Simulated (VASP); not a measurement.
# SrCl2 in VASP: further runs

SrCl2 is run at these levels: PBE, r2SCAN, PBEsol, LDA; tasks: relaxation of cell and atoms, single point.

Program: VASP 6.6.1. These are calculated values, not measurements. Logs are shortened: lines on timing, memory, paths and dates and some standing lists are left out, and cuts for length are marked.

### 1 The cell of the first run

The cell holds a slab with vacuum, 3 atoms: a = 4.210 Å, b = 4.210 Å, c = 18.000 Å, α = 90.00°, β = 90.00°, γ = 120.00°.

### 2 Relaxation of cell and atoms, PBE

File INCAR:

```
ALGO     = Normal         # electronic algorithm
DIPOL    = 0.5 0.5 0.500
EDIFF    = 1E-6           # SCF threshold, eV
EDIFFG   = -0.005         # ionic threshold
ENCUT    = 600            # plane-wave cutoff, eV
GGA      = PE             # functional
IBRION   = 2              # ionic algorithm
IDIPOL   = 3            
ISIF     = 3              # what is computed and relaxed
ISMEAR   = -1             # smearing method
LASPH    = T              # aspherical terms in the spheres
LCHARG   = F              # write CHGCAR
LDIPOL   = T            
LREAL    = F              # projectors in reciprocal space
LWAVE    = F              # write WAVECAR
NELM     = 80             # most SCF steps
NSW      = 80             # ionic steps
PREC     = Accurate       # precision mode
SIGMA    = 0.02           # smearing width, eV
```

File KPOINTS:

```
k-points
0
Gamma
  6 6 1
```

File POSCAR:

```
SrCl2
1.0
    4.2104093400      0.0000000000      0.0000000000
   -2.1052046700      3.6463214488      0.0000000000
    0.0000000000      0.0000000000     18.0000000000
Sr Cl
1 2
Direct
    0.0000000000      0.0000000000      0.5000000000
    0.3333333333      0.6666666667      0.5950471905
    0.6666666667      0.3333333333      0.4049528095
```

Potentials or basis: VASP PAW PBE potentials, release 64 (Sr_sv, Cl).

Command:

```console
cat potpaw_PBE.64/Sr_sv/POTCAR potpaw_PBE.64/Cl/POTCAR > POTCAR
mpirun -np 1 vasp_std > vasp.out
```

OUTCAR:

```text
EDIFF = 1E-6
   EDIFFG = -0.005
   ENCUT = 600
   GGA = PE
   IBRION = 2
   ISIF = 3
   ISMEAR = -1
   LASPH = T
   LREAL = F
   NELM = 80
   NSW = 80
   PREC = Accurate

 ion  position               nearest neighbor table
   1  0.000  0.000  0.500-   2 2.97   3 2.97   3 2.97   2 2.97   3 2.97   2 2.97
   2  0.333  0.667  0.595-   1 2.97   1 2.97   1 2.97
   3  0.667  0.333  0.405-   1 2.97   1 2.97   1 2.97

  LATTYP: Found a hexagonal cell.
 ALAT       =     4.2104093400
 C/A-ratio  =     4.2751187703

  Lattice vectors:

 A1 = (   4.2104093400,   0.0000000000,   0.0000000000)
 A2 = (  -2.1052046700,   3.6463214488,   0.0000000000)
 A3 = (   0.0000000000,   0.0000000000,  18.0000000000)

Analysis of symmetry for initial positions (statically):
=====================================================================
 Subroutine PRICEL returns:
 Original cell was already a primitive cell.

 Routine SETGRP: Setting up the symmetry group for a
 hexagonal supercell.

 Subroutine GETGRP returns: Found 12 space group operations
 (whereof 12 operations were pure point group operations)
 out of a pool of 24 trial point group operations.

The static configuration has the point symmetry D_3d.

Analysis of symmetry for dynamics (positions and initial velocities):
=====================================================================
 Subroutine PRICEL returns:
 Original cell was already a primitive cell.

 Routine SETGRP: Setting up the symmetry group for a
 hexagonal supercell.

 Subroutine GETGRP returns: Found 12 space group operations
 (whereof 12 operations were pure point group operations)
 out of a pool of 24 trial point group operations.

The dynamic configuration has the point symmetry D_3d.

 Subroutine INISYM returns: Found 12 space group operations
 (whereof 12 operations are pure point group operations),
 and found     1 'primitive' translations

----------------------------------------------------------------------------------------

                                     Primitive cell

  volume of cell :     276.3451

  direct lattice vectors                    reciprocal lattice vectors
     4.210409340  0.000000000  0.000000000     0.237506598  0.137124498  0.000000000
    -2.105204670  3.646321449  0.000000000     0.000000000  0.274248997  0.000000000
     0.000000000  0.000000000 18.000000000     0.000000000  0.000000000  0.055555556

  length of vectors
     4.210409340  4.210409340 18.000000000     0.274248997  0.274248997  0.055555556

  position of ions in fractional coordinates (direct lattice)
     0.000000000  0.000000000  0.500000000
     0.333333333  0.666666667  0.595047190
     0.666666667  0.333333333  0.404952810

  ion indices of the primitive-cell ions
   primitive index   ion index
                 1           1
                 2           2
                 3           3

----------------------------------------------------------------------------------------

 KPOINTS: k-points

Automatic generation of k-mesh.
 Grid dimensions read from file:
 generate k-points for:    6    6    1

 Generating k-lattice:

  Cartesian coordinates                     Fractional coordinates (reciprocal lattice)
     0.039584433  0.022854083  0.000000000     0.166666667  0.000000000  0.000000000
     0.000000000  0.045708166  0.000000000     0.000000000  0.166666667  0.000000000
     0.000000000  0.000000000  0.055555556     0.000000000  0.000000000  1.000000000

  Length of vectors
     0.045708166  0.045708166  0.055555556

  Shift w.r.t. Gamma in fractional coordinates (k-lattice)
     0.000000000  0.000000000  0.000000000

 Subroutine IBZKPT returns following result:
 ===========================================

 Found      7 irreducible k-points:

 Following reciprocal coordinates:
            Coordinates               Weight
  0.000000  0.000000  0.000000      1.000000
  0.166667 -0.000000  0.000000      6.000000
  0.333333  0.000000  0.000000      6.000000
  0.500000  0.000000  0.000000      3.000000
  0.166667  0.166667  0.000000      6.000000
  0.333333  0.166667  0.000000     12.000000
  0.333333  0.333333  0.000000      2.000000
   k-points           NKPTS =      7   k-points in BZ     NKDIM =      7   number of bands    NBANDS=     16
   number of dos      NEDOS =    301   number of ions     NIONS =      3
   total plane-waves  NPLWV = 186624
   dimension x,y,z NGX =    36 NGY =   36 NGZ =  144
   dimension x,y,z NGXF=    72 NGYF=   72 NGZF=  288
   ions per type =               1   2
   NGX,Y,Z   is equivalent  to a cutoff of  14.21, 14.21, 13.30 a.u.
   NGXF,Y,Z  is equivalent  to a cutoff of  28.43, 28.43, 26.60 a.u.
 SYSTEM =  unknown system
   PREC   = accura    normal or accurate (medium, high low for compatibility)
   ISTART =      0    job   : 0-new  1-cont  2-samecut
   ICHARG =      2    charge: 1-file 2-atom 10-const
   ISPIN  =      1    spin polarized calculation?
   LNONCOLLINEAR =      F non collinear calculations
   LSORBIT =      F    spin-orbit coupling
   LASPH  =      T    aspherical Exc in radial PAW
   ENCUT  =  600.0 eV  44.10 Ry    6.64 a.u.   8.41  8.41 35.95*2*pi/ulx,y,z
   NELM   =     80;   NELMIN=  2; NELMDL= -5     # of ELM steps
   EDIFF  = 0.1E-05   stopping-criterion for ELM
   LREAL  =      F    real-space projection
   EDIFFG = -.5E-02   stopping-criterion for IOM
   NSW    =     80    number of steps for IOM
   IBRION =      2    ionic relax: 0-MD 1-quasi-New 2-CG
   NFREE  =      1    steps in history (QN), initial steepest desc. (CG)
   ISIF   =      3    stress and relaxation
   ISYM   =      2    0-nonsym 1-usesym 2-fastsym
   POTIM  = 0.5000    time-step for ionic-motion
   TEBEG  =    0.0;   TEEND  =   0.0 temperature during run
   PSTRESS=    0.0 pullay stress
   NELECT =      24.0000    total number of electrons
   NUPDOWN=      -1.0000    fix difference up-down
   EMIN   =  10.00;   EMAX   =-10.00  energy-range for DOS
   EFERMI =   0.00;   METHOD = LEGACY
   ISMEAR =    -1;   SIGMA  =   0.02  broadening in eV -4-tet -1-fermi 0-gaus
   EFERMI_NEDOS =   21; number of points for ismear=-14 and -15
   IALGO  =     38    algorithm
   IMIX   =      4    mixing-type and parameters
     AMIX     =   0.40;   BMIX     =  1.00
     AMIX_MAG =   1.60;   BMIX_MAG =  1.00
  volume/ion in A,a.u.               =      92.12       621.62
  Fermi-wavevector in a.u.,A,eV,Ry     =   0.724983  1.370020  7.151232  0.525601
  Thomas-Fermi vector in A             =   1.815590
   LORBIT       =      0    0 simple, 1 ext, 2 COOP (PROOUT), +10 PAW based schemes
   GGA     = PE    functional components
   LHFCALC =     F    Hartree Fock is set to
   AEXX    =    0.0000 exact exchange contribution
   IVDW    =     0    specifies the selected vdW correction
   LEPSILON=     F    determine dielectric tensor
   LRPA    =     F    only Hartree local field effects (RPA)
 conjugate gradient relaxation of ions
 non-spin polarized calculation
  energy-cutoff  :      600.00
  volume of cell :      276.35
 maximum number of plane-waves:      9281
 NGX is ok and might be reduce to    36
   NGX = 17   NGY = 17   NGZ = 71

--------------------------------------- Ionic step        1  -------------------------------------------

 number of electron      24.0000001 magnetization

 dipolmoment           0.000000      0.000000      0.000000 electrons x Angstroem

 Free energy of the ion-electron system (eV)
  ---------------------------------------------------
  ext. energy  EPLUGINS =         0.00000000
  ---------------------------------------------------
  free energy    TOTEN  =       -12.42675359 eV

  energy without entropy =      -12.42675359  energy(sigma->0) =      -12.42675359

------------------------ aborting loop because EDIFF is reached ----------------------------------------

  FORCE on cell =-STRESS in cart. coord.  units (eV):
  Direction    XX          YY          ZZ          XY          YZ          ZX
  --------------------------------------------------------------------------------------
  -------------------------------------------------------------------------------------
  Total        0.2453513      0.2453513     -2.3413287      0.0000000     -0.0000000      0.0000000
  in kB        1.4224831      1.4224831    -13.5744171      0.0000000     -0.0000000      0.0000000
  external PRESSURE =      -3.5764836 kB  Pullay stress =       0.0000000 kB
[... 246 lines left out ...]
--------------------------------------- Ionic step        8  -------------------------------------------

 number of electron      24.0000001 magnetization

 dipolmoment          -0.000000     -0.000000      0.000000 electrons x Angstroem

------------------------ aborting loop because EDIFF is reached ----------------------------------------

  FORCE on cell =-STRESS in cart. coord.  units (eV):
  Direction    XX          YY          ZZ          XY          YZ          ZX
  --------------------------------------------------------------------------------------
  -------------------------------------------------------------------------------------
  Total       -0.0151577     -0.0151577     -0.0106095     -0.0000000      0.0000000      0.0000000
  in kB       -0.0892725     -0.0892725     -0.0624854     -0.0000000      0.0000000      0.0000000
  external PRESSURE =      -0.0803435 kB  Pullay stress =       0.0000000 kB
[... 24 lines left out ...]
--------------------------------------- Ionic step        9  -------------------------------------------

 number of electron      24.0000001 magnetization

 dipolmoment           0.000000      0.000000     -0.000000 electrons x Angstroem

 Free energy of the ion-electron system (eV)
  ---------------------------------------------------
  ext. energy  EPLUGINS =         0.00000000
  ---------------------------------------------------
  free energy    TOTEN  =       -12.63826253 eV

  energy without entropy =      -12.63826253  energy(sigma->0) =      -12.63826253

 E-fermi :  -5.1181     XC(G=0):  -3.2233

 val. band max:       -5.5690554741   @ k =   0.1667   0.1667   0.0000
 cond. band min:       0.1930518851   @ k =   0.0000   0.0000   0.0000
 fundamental gap:      5.7621073592
 Fermi energy:        -5.1180908561

 k-point     1 :       0.0000    0.0000    0.0000
  band No.  band energies     occupation
      1     -37.9809      2.00000
      2     -20.2077      2.00000
      3     -19.9448      2.00000
      4     -19.9448      2.00000
      5     -17.9847      2.00000
      6     -17.4974      2.00000
[... 112 lines left out ...]
      5     -17.5974      2.00000
      6     -17.5974      2.00000
[... 8 lines left out ...]
     15       1.6747      0.00000
     16       3.2404      0.00000

------------------------ aborting loop because EDIFF is reached ----------------------------------------

 vacuum level on the upper side and lower side of the slab       (xc-potential included)        -0.007        -0.007

  FORCE on cell =-STRESS in cart. coord.  units (eV):
  Direction    XX          YY          ZZ          XY          YZ          ZX
  --------------------------------------------------------------------------------------
  -------------------------------------------------------------------------------------
  Total       -0.0131293     -0.0131293     -0.0073606      0.0000000      0.0000000     -0.0000000
  in kB       -0.0773410     -0.0773410     -0.0433593      0.0000000      0.0000000     -0.0000000
  external PRESSURE =      -0.0660138 kB  Pullay stress =       0.0000000 kB
[... 18 lines left out ...]
  FREE ENERGIE OF THE ION-ELECTRON SYSTEM (eV)
  ---------------------------------------------------
  free  energy   TOTEN  =       -12.6382625280 eV

  energy  without entropy=      -12.6382625279  energy(sigma->0) =      -12.63826253

 reached required accuracy - stopping structural energy minimisation

 vacuum level on the upper side and lower side of the slab         2.379         2.379
```

Run time: 4.1 min. Hardware: 1 thread of Intel Xeon 6975P-C (Granite Rapids), shared host; peak memory 0.49 GiB.

What came out:

```
Free energy                            : -12.6383 eV
Relaxed cell                           : a = 4.457 Å, b = 4.457 Å, c = 15.813 Å, α = 90.00°, β = 90.00°, γ = 120.00°
Space group after relaxing (to 0.05 Å) : P-3m1 (No. 164)
Energy gained by relaxing              : 70.5 meV/atom
Ionic steps                            : 9
Band gap on the k mesh                 : 5.76 eV, indirect (least direct gap 5.84 eV)
```

Step by step:
```
step  energy change (eV)  largest force (eV/Å)  pressure (GPa)  volume (Å³)
   1              0.0000                0.6827           -0.36       276.35
   2             -0.1029                0.3448            0.08       268.04
   3             -0.1452                0.0317            0.62       258.75
   4             -0.2009                0.0700            0.09       269.55
   5             -0.2073                0.1156           -0.15       275.29
   6             -0.2073                0.1113           -0.13       274.68
   7             -0.2108                0.0448           -0.06       273.10
   8             -0.2115                0.0018           -0.01       272.04
   9             -0.2115                0.0004           -0.01       271.98
```

Final structure:
```
Sr Cl
1.0
     4.45657    0.00000    0.00000
    -2.22829    3.85950    0.00000
     0.00000    0.00000   15.81282
Sr Cl
1 2
Cartesian
  0.0000 0.0000 7.9064
  0.0000 2.5730 9.3065
  2.2283 1.2865 6.5063
```

### 3 Single point, r2SCAN

This run uses another cell than the first one, of 173.72 Å³/atom, 1.886 times its volume.

File POSCAR:

```
SrCl2
1.0
    4.4315685284      0.0000000000      0.0000000000
   -2.2157842642      3.8378509242      0.0000000000
    0.0000000000      0.0000000000     30.6433977160
Sr Cl
1 2
Direct
    0.0000000000      0.0000000000      0.2937011125
    0.3333333333      0.6666666667      0.3391454334
    0.6666666667      0.3333333333      0.2482567916
```

File INCAR.step1:

```
ALGO = Normal
DIPOL = 0.5 0.5 0.294
EDIFF = 1E-4
ENCUT = 520
GGA = PE
IDIPOL = 3
ISMEAR = -1
LASPH = T
LCHARG = F
LDIPOL = T
LREAL = F
LWAVE = T
NBANDS = 19
NELM = 60
PREC = Accurate
SIGMA = 0.02
```

File INCAR.step2:

```
ALGO = Normal
DIPOL = 0.5 0.5 0.294
EDIFF = 1E-6
ENCUT = 520
IDIPOL = 3
ISIF = 2
ISMEAR = -1
ISTART = 1
LASPH = T
LCHARG = F
LDIPOL = T
LMIXTAU = T
LREAL = F
LWAVE = F
METAGGA = R2SCAN
NBANDS = 19
NELM = 60
PREC = Accurate
SIGMA = 0.02
```

KPOINTS is that of step 2.

Potentials or basis: VASP PAW PBE potentials, release 64 (Sr_sv, Cl).

Command:

```console
cat potpaw_PBE.64/Sr_sv/POTCAR potpaw_PBE.64/Cl/POTCAR > POTCAR
cp INCAR.step1 INCAR
mpirun -np 1 vasp_std > vasp.out
cp INCAR.step2 INCAR
mpirun -np 1 vasp_std > vasp.out
```

Run time: 6.2 min. Hardware: 1 thread of Intel Xeon 6975P-C (Granite Rapids), shared host; peak memory 0.72 GiB.

It converged, with:

* Free energy: -35.4081 eV
* Largest force: 0.015 eV/Å
* Band gap on the k mesh: 6.62 eV, indirect (least direct gap 6.70 eV)

Forces on the atoms (eV/Å):
```
Sr   0.000  0.000  0.000
Cl   0.000  0.000  0.015
Cl   0.000  0.000 -0.015
```

Levels at points of the mesh, in eV from the valence-band top:
```tsv
k point	band 9	band 10	band 11	band 12	band 13	band 14	band 15	band 16
(0.00, 0.00, 0.00)	-0.99	-0.16	-0.16	-0.08	6.62	7.56	7.56	7.95
(0.50, 0.00, 0.00)	-0.69	-0.54	-0.33	-0.23	6.81	8.23	9.10	9.11
```

Caveat: the PAW data sets were made with another functional, which shifts forces and pressure a little.

### 4 Single point, r2SCAN

This run uses another cell than the first one, of 173.72 Å³/atom, 1.886 times its volume.

POSCAR is that of step 3.

File INCAR.step1:

```
PREC = Accurate
ENCUT = 520
ISMEAR = 0
SIGMA = 0.01
LREAL = F
LASPH = T
NELM = 100
LDIPOL = T
IDIPOL = 3
DIPOL = 0.5 0.5 0.294
NBANDS = 19
GGA = PE
ALGO = Normal
EDIFF = 1E-4
LWAVE = T
LCHARG = F
```

File INCAR.step2:

```
PREC = Accurate
ENCUT = 520
EDIFF = 1E-6
ISMEAR = 0
SIGMA = 0.01
LREAL = F
LASPH = T
NELM = 100
ALGO = Normal
ISIF = 2
LWAVE = F
LCHARG = F
LDIPOL = T
IDIPOL = 3
DIPOL = 0.5 0.5 0.294
METAGGA = R2SCAN
LMIXTAU = T
NBANDS = 19
ISTART = 1
```

File KPOINTS:

```
Automatic mesh
0
Gamma
  6 6 1
```

Command:

```console
cat potpaw_PBE.64/Sr_sv/POTCAR potpaw_PBE.64/Cl/POTCAR > POTCAR
cp INCAR.step1 INCAR
mpirun -np 1 vasp_std > vasp.out
cp INCAR.step2 INCAR
mpirun -np 1 vasp_std > vasp.out
```

Run time: 6.1 min. Hardware: 1 thread of Intel Xeon 6975P-C (Granite Rapids), shared host; peak memory 0.72 GiB.

The run converged. Its results:

| Property | Result |
| --- | --- |
| Free energy | -35.4081 eV |
| Largest force | 0.015 eV/Å |
| Band gap on the k mesh | 6.62 eV, indirect (least direct gap 6.70 eV) |

Forces on the atoms (eV/Å):
```
Sr   0.000  0.000  0.000
Cl   0.000  0.000  0.015
Cl   0.000  0.000 -0.015
```

Levels at points of the mesh, in eV from the valence-band top:
```
           k point  band 9  band 10  band 11  band 12  band 13  band 14  band 15  band 16
(0.00, 0.00, 0.00)   -0.99    -0.16    -0.16    -0.08     6.62     7.56     7.56     7.95
(0.50, 0.00, 0.00)   -0.69    -0.54    -0.33    -0.23     6.81     8.23     9.10     9.11
```

Caveat: the PAW data sets were made with another functional, which shifts forces and pressure a little.

(Continued in part 2 of 2.)

Checking the settings:

A setting needs another look in one of the VASP runs behind these results (SrCl2, PBE, 6×6×1 mesh). ISIF = 3 relaxes the whole cell, including the vector across the vacuum. That length has no physical value to relax to, so the relaxed volume means nothing, and if the vacuum shrinks the periodic images begin to interact. Only the in-plane vectors should relax.

The run was repeated with this line in the INCAR, and nothing else changed:

```
LATTICE_CONSTRAINTS = .TRUE. .TRUE. .FALSE.
```

|  | first run | second run |
| --- | --- | --- |
| length of the vector across the vacuum (Å) | 15.813 | 18.000 |
| relaxed length of the first cell vector (Å) | 4.457 | 4.454 |
| relaxed length of the second cell vector (Å) | 4.457 | 4.454 |
| gap on the k mesh (eV) | 5.76 | 5.77 |

The first run's third vector and volume are artefacts of the relaxation. The in-plane vectors differ by up to 0.003 Å between the runs.

Both runs used VASP 6.6.1, the later one in a build with local bug fixes that don't change this comparison. The second took 8.2 min on one core of an Intel Xeon Platinum 8375C, on a shared host.
